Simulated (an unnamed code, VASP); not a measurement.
# ZrSe2: VASP beside the unnamed code, part 2 of 3

One calculation is typed for both programs; each brings its own data sets. How far apart do they land? The cell is taken from a series of runs on this material, whose earlier steps may have relaxed, scaled, displaced or heated it; both programs get it as it stands.

VASP 6.6.1 and the unnamed code.

So far: The starting structure; VASP: dielectric response, PBEsol, pair 1.

### 3. The unnamed code: dielectric response, PBEsol, pair 1

Level of this step: the unnamed code beside VASP: Kohn-Sham DFT, plane waves, PBEsol (unnamed code).

The unnamed code runs on its PAW soft_1 files.

The same cell, functional and mesh now go to the unnamed code, which takes its cutoff from its data sets.

input.yaml

```yaml
crystal:
  lattice:
    - [3.7351110466, 0.0, 0.0]
    - [-1.8675555233, 3.2347010523, 0.0]
    - [0.0, 0.0, 6.1344182059]
  atoms:
    - { symbol: Zr, position: [0.0, 0.0, 0.0] }
    - { symbol: Se, position: [0.6666666667, 0.3333333333, 0.7418236123] }
    - { symbol: Se, position: [0.3333333333, 0.6666666667, 0.2581763877] }
kpoints:
  mp_grid: { grid: [7, 7, 4] }
scf:
  occupations: { method: fixed }
hamiltonian:
  xc: pbesol
  pseudopotentials: { kind: paw, paw: { folder: soft_1 }, xc_functional: pbe }
dielectric: {}
```

On the command line:

```bash
dft run input.yaml --threads 4 --pin off --max-ram 8192MiB --backend cpu --events-out ev --progress --plain --runs-dir out
```

Numbers of over 12 decimals in the logs are rounded to 6 here.

Output:

```text
Engine: dft, x86_64-unknown-linux-gnu
Pseudopotentials: kind: paw
Pseudopotential: Zr, paw, valence charge 12, recommended cutoff 420 eV (normal), soft_1/Zr.paw
Pseudopotential: Se, paw, valence charge 16, recommended cutoff 420 eV (normal), soft_1/Se.paw
Functional definition: PBEsol
  exchange = pbesol_x
  correlation = pbesol_c
Crystal: 3 atoms, lattice volume = 74.116 Å³
Basis set: ecut = 420 eV, 1449 PW (Γ), exchange–correlation on 50×50×90 points (8 copies of the dense FFT grid, shifted against one another)
Bands: 27, of which v1, the nominal top of the filled ones, is band 22 counted from 1 (21 counted from 0)
Symmetry: 12 space group operations
k-points: 60 of 196 (irreducible under 2 space group operations, time reversal used)
Non-local potential: Zr, projectors of the file, l = 0: 3, l = 1: 2, l = 2: 2, l = 3: 1
Non-local potential: Se, projectors of the file, l = 0: 2, l = 1: 2, l = 2: 3, l = 3: 1
PAW form: soft (Blöchl's): semilocal exchange-correlation on the pseudo side does not see the compensation charge
PAW frozen core: Zr, regenerated for the run's functional, and the local potential with it (the file was generated under x = pbe(κ = 0.804, μ = 0.219515), c = pbe(β = 0.066725))
PAW frozen core: Se, regenerated for the run's functional, and the local potential with it (the file was generated under x = pbe(κ = 0.804, μ = 0.219515), c = pbe(β = 0.066725))
PAW one-centre angular grid: Zr, 590 points (default); XC on 64 Gauss nodes
PAW one-centre angular grid: Se, 590 points (default); XC on 64 Gauss nodes
Initial density: superposition of atomic densities (chi_scale 0.1, normalization cell, long waves kept (reshape's long-wave potential 0.07 eV rms))
Initial wavefunctions: pseudopotential atomic-orbital guess
Functional: x = pbesol(κ = 0.804, μ = 0.123457), c = pbesol(β = 0.046)
SCF iter   1: F=—  HF=-14984.490462 eV  |F-HF|=—  |Δ(HF+E_count)|=         —  Δρ=8.79e-2  dr2=2.33e1  ethr=3.10e-3  ⟨swp⟩=4.5  Hψ=5926  notcnv=0  defer=139
preconditioner: auto → Resta (q_TF=auto, 2.501 Å⁻¹)  ε∞=7.1  [insulator: Δε(μ)=0.000 eV  Ē_g=7.005 eV  n_scr=22 (ndim 8)  ℏωp=17.3 eV  f_vac=0.018  ε∞_Penn≈7.1]
SCF iter   2: F=—  HF=-14981.468457 eV  |F-HF|=—  |Δ(HF+E_count)|=    3.02e0  Δρ=3.13e-2  dr2=9.44e-1  ethr=3.10e-3  ⟨swp⟩=3.6  Hψ=4051  notcnv=0  defer=163
SCF iter   3: F=—  HF=-14981.207345 eV  |F-HF|=—  |Δ(HF+E_count)|=   2.61e-1  Δρ=1.75e-2  dr2=3.35e-1  ethr=2.14e-3  ⟨swp⟩=3.0  Hψ=3191  notcnv=0  defer=163
SCF iter   4: F=—  HF=-14981.121228 eV  |F-HF|=—  |Δ(HF+E_count)|=   8.61e-2  Δρ=3.63e-3  dr2=3.14e-2  ethr=7.61e-4  ⟨swp⟩=2.0  Hψ=2121  notcnv=0  defer=156
SCF iter   5: F=—  HF=-14981.112728 eV  |F-HF|=—  |Δ(HF+E_count)|=   8.50e-3  Δρ=2.07e-3  dr2=7.61e-3  ethr=7.14e-5  ⟨swp⟩=2.0  Hψ=2942  notcnv=0  defer=178
SCF iter   6: F=—  HF=-14981.112766 eV  |F-HF|=—  |Δ(HF+E_count)|=   3.80e-5  Δρ=6.59e-4  dr2=4.98e-4  ethr=1.73e-5  ⟨swp⟩=2.1  Hψ=2048  notcnv=0  defer=180
SCF iter   7: F=—  HF=-14981.112926 eV  |F-HF|=—  |Δ(HF+E_count)|=   1.60e-4  Δρ=1.23e-4  dr2=2.38e-5  ethr=1.13e-6  ⟨swp⟩=2.0  Hψ=2160  notcnv=0  defer=180
SCF iter   8: F=—  HF=-14981.112942 eV  |F-HF|=—  |Δ(HF+E_count)|=   1.64e-5  Δρ=4.74e-5  dr2=2.25e-6  ethr=5.40e-8  ⟨swp⟩=2.0  Hψ=2880  notcnv=0  defer=62
SCF iter   9: F=—  HF=-14981.112945 eV  |F-HF|=—  |Δ(HF+E_count)|=   2.49e-6  Δρ=1.59e-5  dr2=2.45e-7  ethr=5.10e-9  ⟨swp⟩=2.0  Hψ=2100  notcnv=0  defer=62
SCF iter  10: F=—  HF=-14981.112945 eV  |F-HF|=—  |Δ(HF+E_count)|=   6.11e-8  Δρ=5.38e-6  dr2=3.37e-8  ethr=5.56e-10  ⟨swp⟩=2.0  Hψ=1883  notcnv=0  defer=62
SCF iter  11: F=—  HF=-14981.112945 eV  |F-HF|=—  |Δ(HF+E_count)|=   3.26e-9  Δρ=8.47e-7  dr2=4.75e-10  ethr=7.67e-11  ⟨swp⟩=2.8  Hψ=2723  notcnv=0  defer=62
SCF iter  12: F=-14981.112945 eV  HF=-14981.112945 eV  |F-HF|=1.82e-12  |Δ(HF+E_count)|=  8.55e-11  Δρ=1.61e-7  dr2=2.80e-11  ethr=1.00e-12  ⟨swp⟩=9.5  Hψ=6498  notcnv=0
SCF 1 converged in 12 iterations: F = -14981.112945 eV  dr2 = 2.80e-11
  greatest PAW one-centre occupation: 1.000 electrons in one spin orbital (limit 2), on the Se atom at site 2 (counted from 0), in its partial waves of l = 2
NSCF: frozen V_eff on 60 k-points
NSCF: frozen V_eff on 22 k-points
DFPT response loops at Γ: preconditioner auto → Resta (q_TF=auto, 2.501 Å⁻¹)  ε∞=18.2 (no band partly filled); β = 1.00, the filter's whole step (`scf.mixing.beta` (0.50) is not read by the response loops at its default; to damp them type it under 1.00, their step now; it binds the ground state too); Broyden in place of MSR1
── the response to a field inside a basis, on 16×16×10 k-points: an SCF that follows is theirs, and a resumed run solves both again ──
Bands: 23, of which v1, the nominal top of the filled ones, is band 22 counted from 1 (21 counted from 0)
k-points: 680 of 2560 (irreducible under 4 space group operations)
Initial density: handed on by an earlier stage of this run
Initial wavefunctions: pseudopotential atomic-orbital guess (no wavefunctions were taken with the density)
Eigensolver: Dense (680 Hₖ)
SCF iter   1: F=—  HF=-14981.119940 eV  |F-HF|=—  |Δ(HF+E_count)|=         —  Δρ=4.94e-4  dr2=3.70e-4  ethr=1.00e-1
preconditioner: auto → Resta (q_TF=auto, 2.501 Å⁻¹)  ε∞=9.1  [insulator: Δε(μ)=0.163 eV  Ē_g=6.067 eV  n_scr=22 (ndim 8)  ℏωp=17.3 eV  f_vac=0.038  ε∞_Penn≈9.1]
SCF iter   2: F=—  HF=-14981.119868 eV  |F-HF|=—  |Δ(HF+E_count)|=   7.15e-5  Δρ=1.73e-4  dr2=2.21e-5  ethr=8.41e-7
SCF iter   3: F=—  HF=-14981.119864 eV  |F-HF|=—  |Δ(HF+E_count)|=   4.16e-6  Δρ=8.25e-5  dr2=4.97e-6  ethr=5.03e-8
SCF iter   4: F=—  HF=-14981.119863 eV  |F-HF|=—  |Δ(HF+E_count)|=   5.05e-7  Δρ=1.77e-5  dr2=2.24e-7  ethr=1.13e-8
SCF iter   5: F=-14981.119863 eV  HF=-14981.119863 eV  |F-HF|=7.71e-9  |Δ(HF+E_count)|=   1.48e-8  Δρ=6.15e-6  dr2=2.73e-8  ethr=5.09e-10
SCF 1 converged in 5 iterations: F = -14981.119863 eV  dr2 = 2.73e-8
DFPT response loops at Γ: preconditioner auto → Resta (q_TF=auto, 2.501 Å⁻¹)  ε∞=18.6 (no band partly filled); β = 1.00, the filter's whole step (`scf.mixing.beta` (0.50) is not read by the response loops at its default; to damp them type it under 1.00, their step now; it binds the ground state too); Broyden in place of MSR1
WARN: field response: inside a basis, on 16×16×10 points, no mesh in reach settles it: take ε∞, Z* and everything formed from them with what they may err, as stated (eps_inf_uncertainty, zstar_uncertainty_e), and compare with field_mesh: kpoints on a denser kpoints.mp_grid
SCF converged after 12 iterations
Free energy (F): -14981.112945 eV
Harris-Foulkes:  -14981.112945 eV  (|F-HF|=1.82e-12)
Internal energy: -14981.112945 eV  (E = F + TS)
E sigma→0 (E₀):  -14981.112945 eV
Fermi energy:    8.988280 eV
--- Per-component energies (eV) ---
  E_band       = -890.059963
  E_kinetic    = 537.949689
  E_local      = -6143.146182  (includes V_loc(G=0)·N_el)
  E_nonlocal   = -631.069758
  E_hartree    = 3091.812506
  E_xc         = -323.558896
  E_vxc        = -363.989944  (∫ρ·V_xc dr)
  E_paw        = -7082.023522  (= ΣΔE_a)
  E_vpaw       = -473.428072  (= ΣTr[D̂ρ^β])
  E_aug_tail   = -0.000778  (compensation charges beyond the density's cutoff)
  E_ewald      = -4433.258629
  E_core_change = 2.182625  (= ΣΔE_core)
  E_smearing   = -0.000000  (= −TS)
  E_closure    = 0.000000  (closes the sum)
  Σ components = -14981.112945   (vs F -14981.112945, Δ=0.00e0)
--- Band table (eV; the first three rows and the last of 60) ---
  k-point 0: bands = [... 18 lower, 6.3037, 8.9738, 8.9883, 8.9883, 9.9991, 9.9991, 10.3196, 13.1961, ... 1 higher]
  k-point 1: bands = [... 18 lower, 6.3332, 7.8076, 8.8797, 8.8797, 9.9827, 9.9827, 10.7016, 13.4277, ... 1 higher]
  k-point 2: bands = [... 18 lower, 6.3643, 6.5983, 8.7755, 8.7755, 9.9657, 9.9657, 10.8285, 13.6746, ... 1 higher]
  k-point 59: bands = [... 18 lower, 6.1773, 6.5227, 6.8385, 7.3185, 10.2224, 10.9012, 11.8285, 13.0446, ... 1 higher]
--- Dielectric response (ions clamped): 3 representative field directions + reference, inside a basis on a mesh of 2560 k-points (Σ response iterations 18) ---
  ε∞ (high-frequency dielectric tensor):
       17.709660     0.000000     0.000000
        0.000000    17.709660     0.000000
        0.000000     0.000000     8.889919
  Born effective charges Z* (e; rows j = field, columns β = displacement):
    site 0:
         7.67995    0.00000    0.00000
        -0.00000    7.67995    0.00000
         0.00000    0.00000    2.13968
    site 1:
        -3.83998   -0.00000   -0.00000
         0.00000   -3.83998   -0.00000
        -0.00000   -0.00000   -1.06984
    site 2:
        -3.83998   -0.00000    0.00000
         0.00000   -3.83998   -0.00000
        -0.00000   -0.00000   -1.06984
  Z* charge neutrality: 3.210e-3 e pre-enforcement
  solved inside a basis spanned on kpoints, on 16×16×10 k-points, which do not settle them: ε∞ is read to err by 1.8e-1, Z* by 8.2e-2 e (field_mesh: kpoints solves on kpoints); Z* is corrected for what the basis lacks
```

The job ended after 5.3 min (4 threads of Intel Xeon at 2.50GHz (Skylake/Cascade Lake), shared host; peak memory 3.5 GiB).

### 4. Differences

Known differences besides the potentials themselves: fixed occupations in the unnamed code, narrow Gaussian smearing in VASP; VASP's response is taken on the typed mesh, the unnamed code refines its own for the field response alone; the data sets hold 44 valence electrons in the unnamed code (on its PAW soft_1 files) and 24 in VASP; the cutoff is 420 eV in the unnamed code and 400 eV in VASP; the unnamed code makes its cores anew for this functional, VASP keeps those of its PBE data sets. Total energies have different zeros and are not compared.

Compared:

| quantity | unnamed code | VASP | difference |
| --- | --- | --- | --- |
| ε∞ xx | 17.71 | 24.57 | -27.93 % |
| ε∞ yy | 17.71 | 24.57 | -27.93 % |
| ε∞ zz | 8.89 | 9.45 | -5.93 % |

### 5. The unnamed code: dielectric response, PBEsol, pair 2

The response to a field tests empty states and converges slowly with the mesh. The cell compared in this pair holds 80.50 Å³, against 74.12 Å³ for the pair before.

The cell is taken from a series of runs on this material, whose earlier steps may have relaxed, scaled, displaced or heated it; both programs get it as it stands.

input.yaml, the sections that differ from step 3:

```yaml
crystal:
  lattice:
    - [3.8111525102, 0.0, 0.0]
    - [-1.9055762551, 3.3005548915, 0.0]
    - [0.0, 0.0, 6.39990689]
  atoms:
    - { symbol: Zr, position: [0.0, 0.0, 0.0] }
    - { symbol: Se, position: [0.66666667, 0.33333333, 0.75588241] }
    - { symbol: Se, position: [0.33333333, 0.66666667, 0.24411759] }
# kpoints, scf, hamiltonian, dielectric: as in step 3
```

Output:

```text
[...]
Crystal: 3 atoms, lattice volume = 80.504 Å³
Basis set: ecut = 420 eV, 1581 PW (Γ), exchange–correlation on 54×54×90 points (8 copies of the dense FFT grid, shifted against one another)
Bands: 27, of which v1, the nominal top of the filled ones, is band 22 counted from 1 (21 counted from 0)
Symmetry: 12 space group operations
k-points: 60 of 196 (irreducible under 2 space group operations, time reversal used)
[...]
site 1:
        -3.78750   -0.00000    0.00000
         0.00000   -3.78750    0.00000
        -0.00000    0.00000   -0.87100
    site 2:
        -3.78750    0.00000   -0.00000
        -0.00000   -3.78750    0.00000
         0.00000    0.00000   -0.87100
  Z* charge neutrality: 1.972e-3 e pre-enforcement
  solved inside a basis spanned on kpoints, on 14×14×8 k-points transformed towards the longest dipole: ε∞ is read to err by 8.2e-2, Z* by 8.8e-2 e (field_mesh: kpoints solves on kpoints); Z* is corrected for what the basis lacks
[key lines of the parts left out:]
SCF converged after 12 iterations
Free energy (F): -14981.077032 eV
Fermi energy:    7.719359 eV
```

It took 4.3 min on 4 threads of Intel Xeon at 2.50GHz (Skylake/Cascade Lake), shared host; peak memory 2.4 GiB.

### 6. VASP: dielectric response, PBEsol, pair 2

The same cell, functional and mesh now go to VASP, with its own data sets.

INCAR

```
SYSTEM = ZrSe2
PREC = Accurate
ENCUT = 400
EDIFF = 1E-08
NELM = 120
ISMEAR = 0
SIGMA = 0.01
LREAL = .FALSE.
ALGO = Normal
GGA = PS
NBANDS = 18
LASPH = .TRUE.
LORBIT = 11
LWAVE = .FALSE.
LCHARG = .FALSE.
ISIF = 2
LEPSILON = .TRUE.
GGA_COMPAT = .FALSE.
EFERMI = MIDGAP
KPAR = 2
```

POSCAR

```
ZrSe2
1.0
    3.8111525102      0.0000000000      0.0000000000
   -1.9055762551      3.3005548915      0.0000000000
    0.0000000000      0.0000000000      6.3999068900
Zr Se
1 2
Direct
    0.0000000000      0.0000000000      0.0000000000
    0.6666666700      0.3333333300      0.7558824100
    0.3333333300      0.6666666700      0.2441175900
```

KPOINTS

```
Automatic mesh
0
Gamma
7 7 4
0 0 0
```

PAW data sets: Zr_sv and Se (PBE family, release 64).

On the command line:

```bash
mpirun -np 2 vasp_std
```

Output:

```text
[banner, memory and clock lines left out]
running    2 mpi-ranks, on    1 nodes
[...]
[... a notice as in an earlier step ...]

 LDA part: xc-table for (Slater+PW92), standard interpolation
 POSCAR, INCAR and KPOINTS ok, starting setup
[...]
entering main loop
       N       E                     dE             d eps       ncg     rms          rms(c)
DAV:   1     0.149999104253E+03    0.15000E+03   -0.10086E+04  1008   0.990E+02
DAV:   2    -0.135724583015E+02   -0.16357E+03   -0.16065E+03  1296   0.253E+02
DAV:   3    -0.223016704646E+02   -0.87292E+01   -0.86942E+01  1678   0.548E+01
DAV:   4    -0.224654658509E+02   -0.16380E+00   -0.16364E+00  1430   0.643E+00
[...]
DAV:  15    -0.207696384424E+02    0.72679E-07   -0.53421E-08  1288   0.121E-03    0.481E-04
DAV:  16    -0.207696384868E+02   -0.44364E-07   -0.36969E-09   768   0.402E-04    0.184E-04
DAV:  17    -0.207696384915E+02   -0.46998E-08   -0.89139E-10   662   0.189E-04
   1 F= -.20769638E+02 E0= -.20769638E+02  d E =0.000000E+00
[...]
RMM:  24    -0.441320274768E+01   -0.68329E-07    0.38731E-06  3200   0.302E-04    0.191E-05
RMM:  25    -0.441320276217E+01   -0.14489E-07    0.18561E-06  3124   0.301E-04    0.200E-05
 change of polarisation eV/A/(eV/A) component  2 :    -2.129     8.436    -0.000
 dielectric tensor                  component  2 :    -4.785    19.962    -0.000
 Linear response to external field, progress :
  Direction:   3
       N       E                     dE             d eps       ncg     rms          rms(c)
RMM:   1    -0.172910500692E+01   -0.17291E+01   -0.90205E+00  2314   0.573E+00
RMM:   2    -0.197637060045E+01   -0.24727E+00   -0.94047E-02  1912   0.120E+00    0.284E+00
RMM:   3    -0.129711663322E+01    0.67925E+00   -0.99725E-01  1775   0.309E+00    0.838E-01
RMM:   4    -0.128599472424E+01    0.11122E-01   -0.11522E-01  1867   0.109E+00    0.512E-01
[...]
RMM:  18    -0.132771819332E+01    0.29632E-06   -0.24883E-05  1852   0.494E-04    0.384E-05
RMM:  19    -0.132771800859E+01    0.18473E-06   -0.50338E-05  1697   0.405E-04    0.468E-05
RMM:  20    -0.132771808497E+01   -0.76379E-07   -0.11664E-05  1665   0.354E-04    0.404E-05
 change of polarisation eV/A/(eV/A) component  3 :     0.106    -0.335     2.461
 dielectric tensor                  component  3 :     0.239    -0.753     6.533
 Born effective charges drift removed
```

Hardware: 2 MPI ranks of Intel Xeon Platinum 8375C at 2.90GHz (Ice Lake), shared host.

Parts of OUTCAR (step 6):

```text
  Total       -1.3831287     -1.3831287     -0.6376256      0.0000000      0.0000000      0.0000000
  in kB      -27.5268315    -27.5268315    -12.6899350      0.0000000      0.0000000      0.0000000
  external PRESSURE =     -22.5811993 kB  Pullay stress =       0.0000000 kB

 POSITION                                       TOTAL-FORCE (eV/Angst)
 -----------------------------------------------------------------------------------
      0.00000      0.00000      0.00000        -0.000000      0.000000     -0.000000
      1.90558      1.10018      4.83758        -0.000000      0.000000      0.080599
     -0.00000      2.20037      1.56233         0.000000     -0.000000     -0.080599
 -----------------------------------------------------------------------------------
    total drift:                                0.000000      0.000000      0.000000

 MACROSCOPIC STATIC DIELECTRIC TENSOR (including local field effects in DFT)
 ------------------------------------------------------
          19.961755     0.000000    -0.000000
          -0.000000    19.961755    -0.000000
           0.000000     0.000000     6.532572
 ------------------------------------------------------

[... 1 part as in an earlier step ...]

[... 1 further part left out ...]
```

### 7. Side by side

What differs besides the data sets and the points named for the pairs above, as far as they apply: the data sets hold 44 valence electrons in the unnamed code (on its PAW soft_1 files) and 24 in VASP. Total energies have different zeros and are not compared.

Compared:

| quantity | unnamed code | VASP | difference |
| --- | --- | --- | --- |
| ε∞ xx | 15.36 | 19.96 | -23.05 % |
| ε∞ yy | 15.36 | 19.96 | -23.05 % |
| ε∞ zz | 6.36 | 6.53 | -2.64 % |

### Going back: too coarse a k mesh for the dielectric tensor

The dielectric tensor of VASP's dielectric run in step 6 comes from a 7×7×4 mesh. It converges far more slowly with the k mesh than the energy does, because the transitions with the least energy weigh most and often lie in a small part of the zone. VASP doesn't warn of that, so only denser meshes can show it.

The rerun has a denser mesh.

KPOINTS:

```
Automatic mesh
0
Gamma
28 28 16
0 0 0
```

VASP rounds the bands to 24 for these ranks. The runs side by side:

| run | k mesh | ε∞ xx | ε∞ zz |
| --- | --- | --- | --- |
| first run | 7×7×4 | 19.962 | 6.533 |
| the same again | 7×7×4 | 19.962 | 6.533 |
| test | 11×11×6 | 16.356 | 6.401 |
| test | 14×14×8 | 15.717 | 6.385 |
| test | 21×21×12 | 15.453 | 6.382 |
| rerun | 28×28×16 | 15.437 | 6.382 |

The last step of the series changes these results by at most 0.017 in ε∞, which is about how well the rerun is converged in this setting. The first run was on 2 MPI ranks of Intel Xeon Platinum 8375C at 2.90GHz (Ice Lake), shared host. The new runs used another build of VASP 6.6.1, on 16 MPI ranks of AMD EPYC (Zen 4) in a virtual machine, shared host.

The same test was made on these other runs of the study:

| run | quantity | first | rerun |
| --- | --- | --- | --- |
| PBEsol dielectric run, first cell vector 3.735 Å, rerun on 28×28×16 | ε∞ xx | 24.571 | 17.848 |
|  | ε∞ zz | 9.451 | 8.945 |

ε∞ xx goes from 19.962 to 15.437 (-22.7 %) and ε∞ zz goes from 6.533 to 6.382 (-2.3 %). The new values replace the first ones. Whatever else rests on the first run is still printed as it gave it, and may be off too.

Beside the unnamed code, whose run is unchanged and keeps its own mesh (differences are the unnamed code less VASP):

| quantity | unnamed code | VASP, first | VASP, rerun | difference, first | difference, rerun |
| --- | --- | --- | --- | --- | --- |
| ε∞ xx, PBEsol dielectric run, first cell vector 3.735 Å | 17.710 | 24.571 | 17.848 | -6.862 | -0.138 |
| ε∞ zz, PBEsol dielectric run, first cell vector 3.735 Å | 8.890 | 9.451 | 8.945 | -0.561 | -0.055 |
| ε∞ xx, PBEsol dielectric run, first cell vector 3.811 Å (step 6) | 15.361 | 19.962 | 15.437 | -4.601 | -0.076 |
| ε∞ zz, PBEsol dielectric run, first cell vector 3.811 Å (step 6) | 6.360 | 6.533 | 6.382 | -0.173 | -0.022 |

The rerun lies closer to the unnamed code in every row, so VASP's set-up was at least part of the first difference there.

(Part 2 of 3 ends here.)

[Lines on the potential files, build, host, timing and source positions are cut from VASP's logs without a mark.]

[Logs are printed without paths, hosts, clocks, repeated set-up lines and the standing remarks that a program may print on its own settings, such as how far it seeks lower states.]

[Hosts, paths, dates, database ids (printed as entryN), source tags and the programs' standing remarks are cut or masked in the printed files.]

[VASP runs that did not converge can be left out without a line of their own.]
